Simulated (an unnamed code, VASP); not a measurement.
## One calculation of Si3Ge, two programs

```
Si Ge
1.0
     1.42061    0.82019    9.27939
    -1.42061    0.82019    9.27939
     0.00000   -1.64038    9.27939
Si Ge
3 1
Direct
  0.75000 0.75000 0.75000
  0.25000 0.25000 0.25000
  0.50000 0.50000 0.50000
  0.00000 0.00000 0.00000
```

Alike in both runs: task relaxation of cell and atoms; functional PBE; k mesh 6 × 6 × 6; occupations gaussian, width 0.1 eV; no spin polarisation.

|  | VASP | unnamed code |
| --- | --- | --- |
| version | VASP 6.6.1 | unnamed code |
| potentials or method | VASP PAW PBE potentials, release 64 (Si, Ge_d) | scalar-relativistic, plane waves, PAW |
| plane-wave cutoff (eV) | 600 | 420 |
| valence electrons in the cell | 26 | 26 |

```csv
,VASP,unnamed code,unnamed code less VASP
"gap on the k mesh at the Fermi level, each at its own relaxed structure (eV)",none,none,-
relaxed volume (Å³/atom),16.16,16.50,+0.340
relaxed length of the cell vector where the two differ most in proportion (Å),10.055,10.818,+0.7631
```

A gap of «none» marks a metal or a gap that the smearing closes. One of these differences is far larger than is usual between the two programs; its cause wasn't traced.

The k mesh is coarse, so the values compare programs but aren't converged. Noted on VASP's run: too few bands were computed for a metal, which may touch its energy and stress.

How long it took:

|  | VASP | unnamed code |
| --- | --- | --- |
| wall time | not given | 27 s |
| run on | 1 core | 1 thread |
| processor | Intel Xeon 6975P-C (Granite Rapids) | Intel Xeon Platinum 8259CL (Skylake/Cascade Lake) |
| launch command | `mpirun -np 1 vasp_std > vasp.out` | `dft run input.yaml --threads 1 --pin off --max-ram 2560MiB --backend cpu --events-out ev --progress --plain --runs-dir out` |

Each run was timed once on a shared host, so it is rough. The unnamed code's time covers its whole relaxation, of 10 steps. The unnamed code was a development build. These times show the scale of the cost.

A closer look at the VASP input:

The output of the VASP run above holds a warning:

```
Your highest band is occupied at some k-points! Unless you are
performing a calculation for an insulator or semiconductor, without
unoccupied bands, you have included TOO FEW BANDS!! Please increase
the parameter NBANDS in file INCAR to ensure that the highest band
is unoccupied at all k-points. It is always recommended to include
a few unoccupied bands to accelerate the convergence of
molecular-dynamics runs (even for insulators or semiconductors),
since the presence of unoccupied bands improves wavefunction
prediction and helps to suppress 'band-crossings'.
```

With 17 bands the highest one wasn't always empty. A run without an empty band can't tell whether further states should be occupied, and if they should, its results are off.

The run was repeated with this line in the INCAR, all else as before:

```
NBANDS = 24
```

The warning no longer appears.

|  | first run | second run |
| --- | --- | --- |
| relaxed volume per atom (Å³) | 16.16 | 16.13 |
| relaxed length of the first cell vector (Å) | 10.055 | 10.044 |

Here the values hardly move, which could only be known by checking.

Both runs used VASP 6.6.1, the later one in a build with local bug fixes.
